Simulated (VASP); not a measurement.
# Vibrations of InSe: a test of the settings, part 3 of 3

How far do the zone-centre frequencies of InSe depend on the numerical settings? The starting structure is a computed structure from the Materials Project.

VASP 6.6.1.

Results so far: reference A2'' (3) 200.6 cm⁻¹; a 4×4×1 mesh A2'' (3) 199.9 cm⁻¹.

## (4) Modes with a cutoff of 240 eV

Level of this step: LDA; plane waves and PAW (In_d, Se) (VASP).

Against step 2 the input has ENCUT = 240.

Contents of INCAR:

```
SYSTEM = InSe
PREC = Accurate
ENCUT = 240
EDIFF = 1E-08
NELM = 100
ISMEAR = 0
SIGMA = 0.03
LREAL = .FALSE.
ALGO = Normal
GGA = CA
NBANDS = 47
LORBIT = 11
LWAVE = .FALSE.
LCHARG = .FALSE.
KPAR = 4
IBRION = 8
LEPSILON = .TRUE.
ISIF = 2
```

Contents of POSCAR:

```
InSe
1.0
    3.9776146520      0.0000000000      0.0000000000
   -1.9888073260      3.4447153351      0.0000000000
    0.0000000000      0.0000000000     16.2709593191
In Se
4 4
Direct
    0.3333333333      0.6666666667      0.0843456828
    0.3333333333      0.6666666667      0.9156543172
    0.0000000000      0.0000000000      0.4156612558
    0.0000000000      0.0000000000      0.5843387442
    0.3333333333      0.6666666667      0.3377301405
    0.3333333333      0.6666666667      0.6622698595
    0.6666666667      0.3333333333      0.1623490864
    0.6666666667      0.3333333333      0.8376509136
```

Contents of KPOINTS:

```
Automatic mesh
0
Gamma
6 6 2
0 0 0
```

PAW data sets: In_d and Se (LDA family, release 64).

Started as:

```sh
> mpirun -np 4 vasp_std
```

Output:

```text
[... set-up lines as in an earlier step ...]
 entering main loop
       N       E                     dE             d eps       ncg     rms          rms(c)
DAV:   1     0.566028920747E+03    0.56603E+03   -0.22830E+04  1332   0.104E+03
DAV:   2     0.312861945239E+02   -0.53474E+03   -0.51765E+03  1404   0.333E+02
DAV:   3    -0.317209109468E+02   -0.63007E+02   -0.62156E+02  1602   0.134E+02
DAV:   4    -0.342195891061E+02   -0.24987E+01   -0.24897E+01  1539   0.275E+01
[...]
DAV:  16    -0.333082115804E+02    0.43609E-07   -0.22696E-07  1586   0.255E-03    0.870E-04
DAV:  17    -0.333082115977E+02   -0.17233E-07   -0.26429E-08  1182   0.760E-04    0.374E-04
DAV:  18    -0.333082116014E+02   -0.37617E-08   -0.18179E-09   952   0.430E-04
   1 F= -.33308212E+02 E0= -.33308212E+02  d E =-.852461E-07
 Linear response reoptimize wavefunctions to high precision
DAV:   1    -0.333082116028E+02   -0.13797E-08   -0.90852E-10   917   0.185E-04
DAV:   2    -0.333082116027E+02    0.11369E-09   -0.30606E-10   952   0.130E-04
[...]
RMM:  15    -0.794594852837E-01    0.35084E-08    0.24544E-10  5489   0.479E-05    0.616E-07
 first order change of Fermi-energy  -0.41776E-04
 force on displaced ion       7 direction 1 :  -5.576  -0.001  -0.000
 Born effective charge ion    7 direction 1 :  -2.512   0.000  -0.000
 Linear response progress:
  Degree of freedom:   8/  8
       N       E                     dE             d eps       ncg     rms          rms(c)
RMM:   1    -0.108719142995E+00   -0.10872E+00    0.88530E-02  2625   0.988E-01
RMM:   2    -0.106538024945E+00    0.21811E-02   -0.38033E-03  1971   0.302E-01    0.131E-01
RMM:   3    -0.106499775718E+00    0.38249E-04   -0.67494E-04  2369   0.120E-01    0.485E-02
RMM:   4    -0.106503554470E+00   -0.37788E-05   -0.26435E-04  2381   0.372E-02    0.197E-02
[...]
RMM:  26    -0.106476635393E+00   -0.29029E-07    0.28406E-06  1973   0.410E-05    0.160E-07
RMM:  27    -0.106476638163E+00   -0.27702E-08    0.28585E-06  1997   0.410E-05    0.104E-07
RMM:  28    -0.106476647027E+00   -0.88633E-08    0.28396E-06  1994   0.410E-05    0.706E-08
 first order change of Fermi-energy  -0.23005E+00
 force on displaced ion       7 direction 3 :   0.000   0.000  -6.832
 Born effective charge ion    7 direction 3 :   0.000  -0.000  -1.877
 Born effective charges drift removed
 Linear response finished
```

The job ended after 5.8 min (4 MPI ranks of Intel Xeon 6975P-C (Granite Rapids), shared host; peak memory 1.8 GiB).

OUTCAR, selected parts (step 4):

```text
  Total       -0.8099221     -0.8099221     -0.8388633      0.0000000      0.0000000      0.0000000
  in kB       -5.8205579     -5.8205579     -6.0285462      0.0000000      0.0000000      0.0000000
  external PRESSURE =      -5.8898873 kB  Pullay stress =       0.0000000 kB

 POSITION                                       TOTAL-FORCE (eV/Angst)
 -----------------------------------------------------------------------------------
     -0.00000      2.29648      1.37239         0.000000     -0.000000     -0.007224
     -0.00000      2.29648     14.89857        -0.000000      0.000000      0.007224
      0.00000      0.00000      6.76321        -0.000000      0.000000      0.004099
      0.00000      0.00000      9.50775        -0.000000      0.000000     -0.004099
     -0.00000      2.29648      5.49519        -0.000000     -0.000000     -0.006253
     -0.00000      2.29648     10.77577         0.000000     -0.000000      0.006253
      1.98881      1.14824      2.64158        -0.000000     -0.000000      0.005689
      1.98881      1.14824     13.62938        -0.000000      0.000000     -0.005689
 -----------------------------------------------------------------------------------
    total drift:                               -0.000003      0.000002     -0.000000

 MACROSCOPIC STATIC DIELECTRIC TENSOR (including local field effects in DFT)
 ------------------------------------------------------
           9.694537     0.000000     0.000000
           0.000000     9.694537     0.000000
          -0.000000    -0.000000   280.768121
 ------------------------------------------------------

 MACROSCOPIC STATIC DIELECTRIC TENSOR IONIC CONTRIBUTION
 ------------------------------------------------------
           3.586905    -0.000000    -0.000000
          -0.000000     3.586905    -0.000000
          -0.000000    -0.000000     2.148086
 ------------------------------------------------------

[... 1 part as in an earlier step ...]

[... 1 further part left out ...]
```

With a cutoff of 240 eV the compared modes are at the top A2'' (3) 200.7, A2'' (2) 190.3 cm⁻¹, at the bottom A2'' (1) 35.2, E' (1) 18.8 cm⁻¹, with 6 more of the listed ones between; the largest shift among the levels compared is -2.3 cm⁻¹, in E' (1), from the reference.

## (5) Modes with an 8×8×2 mesh

Against step 2 the input has an 8×8×2 mesh.

INCAR, as its differences from that of step 4:

```diff
@@ -2,3 +2,3 @@
 PREC = Accurate
-ENCUT = 240
+ENCUT = 450
 EDIFF = 1E-08
```

POSCAR is that of step 4.

Contents of KPOINTS:

```
Automatic mesh
0
Gamma
8 8 2
0 0 0
```

Started as:

```sh
> mpirun -np 4 vasp_std
```

Output:

```text
[... set-up lines as in an earlier step ...]
 entering main loop
       N       E                     dE             d eps       ncg     rms          rms(c)
DAV:   1     0.759221262774E+03    0.75922E+03   -0.31414E+04  1880   0.167E+03
DAV:   2     0.822412446760E+02   -0.67698E+03   -0.65798E+03  1880   0.454E+02
DAV:   3    -0.268956108605E+02   -0.10914E+03   -0.10559E+03  2273   0.194E+02
DAV:   4    -0.340486848288E+02   -0.71531E+01   -0.70985E+01  2256   0.492E+01
[...]
DAV:  14    -0.333401372852E+02    0.36295E-06   -0.19738E-06  2664   0.152E-02    0.617E-03
DAV:  15    -0.333401373168E+02   -0.31599E-07   -0.22891E-07  2225   0.229E-03    0.170E-03
DAV:  16    -0.333401373149E+02    0.18890E-08   -0.40666E-08  1864   0.178E-03
   1 F= -.33340137E+02 E0= -.33340137E+02  d E =-.375665E-07
 Linear response reoptimize wavefunctions to high precision
DAV:   1    -0.333401373140E+02    0.88949E-09   -0.88006E-09  1483   0.856E-04
DAV:   2    -0.333401373142E+02   -0.20918E-09   -0.23746E-09  1360   0.366E-04
[...]
RMM:  19    -0.816265586275E-01   -0.12596E-08    0.21493E-07 11074   0.539E-05    0.944E-07
 first order change of Fermi-energy  -0.15535E-03
 force on displaced ion       7 direction 1 :  -5.583  -0.001  -0.000
 Born effective charge ion    7 direction 1 :  -2.392   0.000  -0.000
 Linear response progress:
  Degree of freedom:   8/  8
       N       E                     dE             d eps       ncg     rms          rms(c)
RMM:   1    -0.110448272086E+00   -0.11045E+00    0.92060E-02  3774   0.107E+00
RMM:   2    -0.108584442407E+00    0.18638E-02   -0.30667E-03  2820   0.342E-01    0.135E-01
RMM:   3    -0.108646711927E+00   -0.62270E-04   -0.10450E-03  3415   0.147E-01    0.493E-02
RMM:   4    -0.108642871185E+00    0.38407E-05   -0.20388E-04  3464   0.442E-02    0.210E-02
[...]
RMM:  20    -0.108624050243E+00   -0.22632E-07    0.46978E-07  3353   0.580E-05    0.580E-07
RMM:  21    -0.108624032546E+00    0.17697E-07    0.46096E-07  3381   0.578E-05    0.321E-07
RMM:  22    -0.108624054113E+00   -0.21567E-07    0.46674E-07  3377   0.578E-05    0.983E-08
 first order change of Fermi-energy  -0.22979E+00
 force on displaced ion       7 direction 3 :   0.000   0.000  -6.814
 Born effective charge ion    7 direction 3 :   0.000   0.000  -1.656
 Born effective charges drift removed
 Linear response finished
```

It took 22 min on 4 MPI ranks; peak memory 5 GiB.

Parts of OUTCAR (step 5):

```text
  Total       -0.0547277     -0.0547277      0.0209212      0.0000000     -0.0000000      0.0000000
  in kB       -0.3933040     -0.3933040      0.1503519      0.0000000     -0.0000000      0.0000000
  external PRESSURE =      -0.2120854 kB  Pullay stress =       0.0000000 kB

 POSITION                                       TOTAL-FORCE (eV/Angst)
 -----------------------------------------------------------------------------------
     -0.00000      2.29648      1.37239        -0.000000      0.000000     -0.001876
     -0.00000      2.29648     14.89857        -0.000000     -0.000000      0.001876
      0.00000      0.00000      6.76321         0.000000      0.000000      0.001270
      0.00000      0.00000      9.50775         0.000000      0.000000     -0.001270
     -0.00000      2.29648      5.49519         0.000000     -0.000000     -0.001966
     -0.00000      2.29648     10.77577         0.000000      0.000000      0.001966
      1.98881      1.14824      2.64158        -0.000000     -0.000000      0.001407
      1.98881      1.14824     13.62938        -0.000000     -0.000000     -0.001407
 -----------------------------------------------------------------------------------
    total drift:                               -0.000001      0.000001     -0.000000

 MACROSCOPIC STATIC DIELECTRIC TENSOR (including local field effects in DFT)
 ------------------------------------------------------
           9.073628    -0.000000     0.000000
           0.000000     9.073628    -0.000000
          -0.000000    -0.000000   157.739806
 ------------------------------------------------------

 MACROSCOPIC STATIC DIELECTRIC TENSOR IONIC CONTRIBUTION
 ------------------------------------------------------
           3.370819     0.000000     0.000000
           0.000000     3.370819     0.000000
           0.000000     0.000000     1.419230
 ------------------------------------------------------

[... 1 part as in an earlier step ...]

[... 1 further part left out ...]
```

With an 8×8×2 mesh the compared modes are at the top A2'' (3) 200.3, A2'' (2) 190.0 cm⁻¹, at the bottom A2'' (1) 34.4, E' (1) 21.3 cm⁻¹, with 6 more of the listed ones between; the largest shift among the levels compared is -0.3 cm⁻¹, in A2'' (3), from the reference.

## (6) Modes with finite displacements

Against step 2 the input has IBRION = 6, NFREE = 2, POTIM = 0.015 and no LEPSILON (also changed: NSW).

INCAR, as its differences from that of step 5:

```diff
@@ -15,4 +15,6 @@
 KPAR = 4
-IBRION = 8
-LEPSILON = .TRUE.
+IBRION = 6
+NFREE = 2
+POTIM = 0.015
+NSW = 1
 ISIF = 2
```

POSCAR is that of step 5.

Contents of KPOINTS:

```
Automatic mesh
0
Gamma
6 6 2
0 0 0
```

Started as:

```sh
> mpirun -np 4 vasp_std
```

Output:

```text
[... set-up lines as in an earlier step ...]
 entering main loop
       N       E                     dE             d eps       ncg     rms          rms(c)
[... 16 cycles as in an earlier step ...]
   1 F= -.33327694E+02 E0= -.33327694E+02  d E =-.693431E-07
[... from here on, the cycles between the ionic steps are left out ...]
   2 F= -.33327095E+02 E0= -.33327095E+02  d E =-.692411E-07
   3 F= -.33327095E+02 E0= -.33327095E+02  d E =-.692347E-07
   4 F= -.33326413E+02 E0= -.33326413E+02  d E =-.252053E-06
   5 F= -.33326361E+02 E0= -.33326361E+02  d E =-.180432E-07
   6 F= -.33327092E+02 E0= -.33327092E+02  d E =-.691619E-07
   7 F= -.33327092E+02 E0= -.33327092E+02  d E =-.691644E-07
   8 F= -.33326352E+02 E0= -.33326352E+02  d E =-.190928E-07
   9 F= -.33326413E+02 E0= -.33326413E+02  d E =-.240220E-06
  10 F= -.33327052E+02 E0= -.33327052E+02  d E =-.694906E-07
  11 F= -.33327052E+02 E0= -.33327052E+02  d E =-.695051E-07
  12 F= -.33326928E+02 E0= -.33326928E+02  d E =-.116154E-06
  13 F= -.33326907E+02 E0= -.33326907E+02  d E =-.420120E-07
  14 F= -.33327068E+02 E0= -.33327068E+02  d E =-.694999E-07
  15 F= -.33327068E+02 E0= -.33327068E+02  d E =-.694587E-07
  16 F= -.33326916E+02 E0= -.33326916E+02  d E =-.369512E-07
  17 F= -.33326951E+02 E0= -.33326951E+02  d E =-.130229E-06
 Finite differences progress:
  Degree of freedom:   8/  8
  Displacement:        2/  2
  Total:              16/ 16
```

Run time: 7 min. Hardware: 4 MPI ranks; peak memory 2.2 GiB; 28 min of CPU time.

Parts of OUTCAR (step 6):

```text
  Total        0.1073136      0.1073136      0.1119619      0.0000000     -0.0000000     -0.0000000
  in kB        0.7712162      0.7712162      0.8046215      0.0000000     -0.0000000     -0.0000000
  external PRESSURE =       0.7823513 kB  Pullay stress =       0.0000000 kB

 POSITION                                       TOTAL-FORCE (eV/Angst)
 -----------------------------------------------------------------------------------
     -0.00000      2.29648      1.37239        -0.000000      0.000000     -0.093665
     -0.00000      2.29648     14.89857         0.000000     -0.000000     -0.000962
      0.00000      0.00000      6.76321         0.000000     -0.000000     -0.000313
      0.00000      0.00000      9.50775        -0.000000     -0.000000      0.003653
     -0.00000      2.29648      5.49519         0.000000     -0.000000     -0.005085
     -0.00000      2.29648     10.77577         0.000000     -0.000000     -0.002773
      1.98881      1.14824      2.62658        -0.000000     -0.000000      0.100854
      1.98881      1.14824     13.62938         0.000000     -0.000000     -0.001709
 -----------------------------------------------------------------------------------
    total drift:                               -0.000001      0.000001      0.000127

  FREE ENERGIE OF THE ION-ELECTRON SYSTEM (eV)
  ---------------------------------------------------
  free  energy   TOTEN  =       -33.3269513216 eV

  energy  without entropy=      -33.3269511914  energy(sigma->0) =      -33.32695126

[... 2 parts as in an earlier step ...]

[... 1 further part left out ...]
[key lines of the parts left out:]
E-fermi :   4.6187
```

The last energy, forces and stress in OUTCAR belong to the last displaced cell, not to that of POSCAR.

With finite displacements the compared modes are at the top A2'' (3) 199.4, A2'' (2) 189.9 cm⁻¹, at the bottom A2'' (1) 35.1, E' (1) 21.0 cm⁻¹, with 6 more of the listed ones between; the largest shift among the levels compared is -1.2 cm⁻¹, in A2'' (3), from the reference.

## (7) All runs side by side

```
                 run  A2'' (3)  A2'' (2)  E' (2)  E'' (3)  E'' (2)  E'' (1)  A2'' (1)  E' (1)                method  core minutes
           reference     200.6     190.1   180.2    173.7     40.5     36.7      34.6    21.1   perturbation theory          63.9
        a 4×4×1 mesh     199.9     190.2   181.2    173.8     39.8     36.8      31.8    22.7   perturbation theory          20.5
  a cutoff of 240 eV     200.7     190.3   180.2    173.6     39.2     35.5      35.2    18.8   perturbation theory          23.3
       an 8×8×2 mesh     200.3     190.0   180.1    173.6     40.6     36.7      34.4    21.3   perturbation theory          88.8
finite displacements     199.4     189.9   180.2    173.6     40.4     36.7      35.1    21.0  finite displacements          28.1
```

Modes are in cm⁻¹, degenerate ones as one, matched between runs by symmetry and order. A number in brackets counts the listed modes of one symmetry from the lowest. The symmetry labels come from an automatic analysis and can be wrong where levels nearly coincide. Levels within 1 cm⁻¹ of another in the first run are left out, since their labels are uncertain. Between the highest four and the lowest four, 2 more are left out. Core minutes are wall time times ranks of the run shown, on a shared host.

## (8) Summary of results

| Property | Result |
| --- | --- |
| A2'' (3), reference | 200.6 cm⁻¹ |
| E' (1), reference | 21.1 cm⁻¹ |
| A2'' (3), a 4×4×1 mesh | 199.9 cm⁻¹ |
| E' (1), a 4×4×1 mesh | 22.7 cm⁻¹ |
| A2'' (3), a cutoff of 240 eV | 200.7 cm⁻¹ |
| E' (1), a cutoff of 240 eV | 18.8 cm⁻¹ |
| A2'' (3), an 8×8×2 mesh | 200.3 cm⁻¹ |
| E' (1), an 8×8×2 mesh | 21.3 cm⁻¹ |
| A2'' (3), finite displacements | 199.4 cm⁻¹ |
| E' (1), finite displacements | 21.0 cm⁻¹ |

In words: The largest change comes with a 4×4×1 mesh: -2.8 cm⁻¹ in A2'' (1). On finer settings the modes change by up to -0.3 cm⁻¹ in A2'' (3) with an 8×8×2 mesh, not denser along every axis. Other changes move the modes by more: -2.8 cm⁻¹ in A2'' (1) with a 4×4×1 mesh, -2.3 cm⁻¹ in E' (1) with a cutoff of 240 eV and -1.2 cm⁻¹ in A2'' (3) with finite displacements. The dielectric constants and Born charges in the logs aren't compared here; at a small gap they can be far off, and in a run without a gap they mean nothing. The frequencies are harmonic, and the splitting of polar modes by their long-range field is left out. Further runs on this material are not shown.

## A fault in the set-up: too coarse a k mesh for the dielectric tensor

The dielectric tensor of the phonon run in step 4 comes from a 6×6×2 mesh. It converges far more slowly with the k mesh than the energy does, because the transitions with the least energy weigh most and often lie in a small part of the zone. VASP doesn't warn of that, so only denser meshes can show it.

The rerun has a denser mesh (without the modes, to save time). Changes to INCAR:

```diff
-KPAR = 4
-IBRION = 8
```

KPOINTS:

```
Automatic mesh
0
Gamma
36 36 12
0 0 0
```

VASP rounds the bands to 48 for these ranks. Before and after:

| run | k mesh | ε∞ xx | ε∞ zz | wall time |
| --- | --- | --- | --- | --- |
| first run | 6×6×2 | 9.695 | 280.768 | 5.8 min |
| the same again | 6×6×2 | 9.694 | 280.770 | 4.3 min (on 32 ranks) |
| test | 9×9×3 | 8.920 | 90.108 | 1.8 min (on 32 ranks) |
| test | 12×12×4 | 8.829 | 44.244 | 3.9 min (on 32 ranks) |
| test | 18×18×6 | 8.846 | 21.523 | 9.6 min (on 32 ranks) |
| test | 24×24×8 | 8.868 | 16.498 | 20 min (on 32 ranks) |
| rerun | 36×36×12 | 8.890 | 14.156 | 71 min |

The series hasn't fully settled: in its last step ε∞ zz goes from 16.498 to 14.156 (-14.2 %), so the rerun's values aren't final. The first run was on 4 MPI ranks of Intel Xeon 6975P-C (Granite Rapids), shared host. The new runs used another build of VASP 6.6.1, and the rerun was on 8 MPI ranks of AMD EPYC (Zen 4) in a virtual machine, shared host.

The same test was made on these other runs of the study (* still moving at the end of its series):

| run | quantity | first | rerun | wall time, on various hosts |
| --- | --- | --- | --- | --- |
| LDA phonon run, 8×8×2 mesh (step 5), rerun on 16×16×4 | ε∞ xx | 9.074 | 8.808 | 22 min (4 ranks) → 23 min (16 ranks) |
|  | ε∞ zz | 157.740 | 30.106* |  |

ε∞ xx goes from 9.695 to 8.890 (-8.3 %) and ε∞ zz goes from 280.768 to 14.156 (-95.0 %). These values supersede the first ones. Other numbers and conclusions that rest on the first run may be off too.

[Lines on the potential files, build, host, timing and source positions are cut from VASP's logs without a mark.]

[Logs are printed without paths, hosts, clocks, repeated set-up lines and the standing remarks that a program may print on its own settings, such as how far it seeks lower states.]

[Hosts, paths, dates, database ids (printed as entryN), source tags and the programs' standing remarks are cut or masked in the printed files.]
